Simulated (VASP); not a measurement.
Crystal: PrBOs4.

```
Pr B Os
1.0
     3.71057    0.00000    0.00000
     0.00000    3.71057    0.00000
     0.00000    0.00000    7.78702
Pr B Os
1 1 4
Direct
  0.50000 0.50000 0.50000
  0.00000 0.00000 0.00000
  0.50000 0.00000 0.83440
  0.00000 0.50000 0.16560
  0.50000 0.00000 0.16560
  0.00000 0.50000 0.83440
```

The cell was generated, and may not be a known phase.

| Property | Result |
| --- | --- |
| Program | VASP 6.6.1 |
| Task | relaxation of cell and atoms |
| Functional | PBE |
| Potentials or basis | VASP PAW PBE potentials, release 64 (Pr_3, B, Os), 4f in core |
| Cutoff | 600 eV |
| k mesh | 6 × 6 × 2 |
| Occupations | gaussian, width 0.1 eV |
| Spin | no spin polarisation |

At the start: pressure 0.7 GPa; volume 17.87 Å³/atom.

Question: How do energy, volume and symmetry change on relaxing?

Answer: Over 5 steps the energy falls by 6.4 meV/atom and the volume is 17.94 Å³/atom (+0.4 %); space group P4/mmm (No. 123, to 0.1 Å) before and after.

Step by step:
```csv
step,energy change (eV),largest force (eV/Å),pressure (GPa),volume (Å³)
1,0.0000,0.0746,0.71,107.21
2,-0.0329,0.1686,-1.66,108.42
3,-0.0331,0.1639,-1.47,108.31
4,-0.0169,0.2866,3.08,106.26
5,-0.0383,0.0356,-0.01,107.62
```

Final structure:
```
Pr B Os
1.0
     3.75404    0.00000    0.00000
     0.00000    3.75404    0.00000
     0.00000    0.00000    7.63667
Pr B Os
1 1 4
Direct
  0.50000 0.50000 0.50000
  0.00000 0.00000 0.00000
  0.50000 0.00000 0.83521
  0.00000 0.50000 0.16479
  0.50000 0.00000 0.16479
  0.00000 0.50000 0.83521
```

Caveat: the k points lie up to 0.41 Å⁻¹ apart in the final cell; the highest band isn't always empty, so the run may have too few bands.

Time and hardware: the PBE cell relaxation behind this (6 atoms in its input) needed 4.9 min (wall time) on one MPI rank of Intel Xeon Platinum 8488C (Sapphire Rapids). The command was `mpirun -np 1 vasp_std > vasp.out`. The host was shared, so the time is rough.

A closer look at the VASP input:

The output of the VASP run above holds a warning:

```
Your highest band is occupied at some k-points! Unless you are
performing a calculation for an insulator or semiconductor, without
unoccupied bands, you have included TOO FEW BANDS!! Please increase
the parameter NBANDS in file INCAR to ensure that the highest band
is unoccupied at all k-points. It is always recommended to include
a few unoccupied bands to accelerate the convergence of
molecular-dynamics runs (even for insulators or semiconductors),
since the presence of unoccupied bands improves wavefunction
prediction and helps to suppress 'band-crossings'.
```

With 27 bands the highest one wasn't always empty. A run without an empty band can't tell whether further states should be occupied, and if they should, its results are off.

So the calculation was run again with this line in the INCAR, all else as before:

```
NBANDS = 38
```

The warning no longer appears.

|  | first run | second run |
| --- | --- | --- |
| relaxed volume per atom (Å³) | 17.94 | 17.94 |
| relaxed length of the first cell vector (Å) | 3.754 | 3.754 |
| relaxed length of the third cell vector (Å) | 7.637 | 7.637 |

Here the values hardly move, which could only be known by checking.

Both runs used VASP 6.6.1, the later one in a build with local bug fixes. The second took 5.3 min on one core of an Intel Xeon Platinum 8259CL, on a shared host.
